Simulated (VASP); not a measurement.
Runs of VASP 6.6.1 on PmSe. Symmetry: F-43m, No. 216, cubic system. The conventional cell has a = 6.446 Å, b = 6.446 Å, c = 6.446 Å, α = 90.00°, β = 90.00°, γ = 90.00°. Around Pm (site symmetry -43m) lie 4 Se at 2.79 Å. Se (site symmetry -43m) is surrounded by 4 Pm at 2.79 Å. The cell comes from a database or a generator and needn't be the stable form of this composition.

```tsv
level	spin	U	gap on the mesh (eV)	pressure (GPa)	moment (μB)
LDA+U	collinear, ferromagnetic start	Pm f U = 4 eV	none	(a)	4.91
LDA+U	collinear, zero start	Pm f U = 4 eV	none	2.1	4.87
LDA+U	off	Pm f U = 4 eV	none	-0.3	-
PBE+U	collinear, ferromagnetic start	Pm f U = 4 eV	none	6.1	(b)
LDA+U	collinear, random start	Pm f U = 6 eV	none	1.6	4.67
```

Alike in all rows: task single point; potentials or basis VASP PAW PBE potentials, release 64 (Pm, Se); cell as given; k mesh 5 × 5 × 5; cutoff (eV) 520; smearing gaussian 0.05 eV.

Estimate the missing entries.

(a) 2.5; (b) 4.99.

Caveats: the magnetic or orbital state may not be the lowest (some runs); the PAW data sets were made with another functional, which shifts forces and pressure a little (some runs); spin-orbit coupling is left out, which moves the levels of the heavy elements (some runs); U without spin polarisation on a metal has little footing (some runs).

A k mesh can miss the band edges, and the runs leave out spin-orbit coupling on Pm, Se.

A gap of «none» marks a metal or a gap under the smearing width.

Not every run made on this cell is shown here.

Wall time of the runs with 2 atoms in the input: LDA+U single point (4 runs), 30 s to 2 min each on one MPI rank of Intel Xeon Platinum 8375C (Ice Lake); PBE+U single point, 1.9 min on one MPI rank of Intel Xeon 6975P-C (Granite Rapids). Launch command: `mpirun -np 1 vasp_std > vasp.out`. This isn't a like-for-like benchmark. The hosts were shared, so the times are rough.

A closer look at the VASP input:

There is a warning in the output of one of the VASP runs behind these results (PmSe, LDA+U, 5×5×5 mesh):

```
Your highest band is occupied at some k-points! Unless you are
performing a calculation for an insulator or semiconductor, without
unoccupied bands, you have included TOO FEW BANDS!! Please increase
the parameter NBANDS in file INCAR to ensure that the highest band
is unoccupied at all k-points. It is always recommended to include
a few unoccupied bands to accelerate the convergence of
molecular-dynamics runs (even for insulators or semiconductors),
since the presence of unoccupied bands improves wavefunction
prediction and helps to suppress 'band-crossings'.
```

With 14 bands the highest one wasn't always empty. A run without an empty band can't tell whether further states should be occupied, and if they should, its results are off.

So the calculation was run again with this line in the INCAR, and nothing else changed:

```
NBANDS = 20
```

The warning no longer appears.

|  | first run | second run |
| --- | --- | --- |
| energy per atom, σ → 0 (eV) | -6.8970 | -6.7669 |
| pressure (GPa) | 2.08 | 2.55 |
| size of the cell's net moment (μB) | 4.87 | 4.91 |

With the change the energy per atom rises by 0.1301 eV and the pressure rises by 0.47 GPa. The second run ends at a higher free energy than the first, so it may have settled in another state. The other settings and the input cell are as before, and weren't tested.

Both runs used VASP 6.6.1, the later one in a build with local bug fixes that don't change this comparison. The second took 48 s on one core of an Intel Xeon 6975P-C, on a shared host.
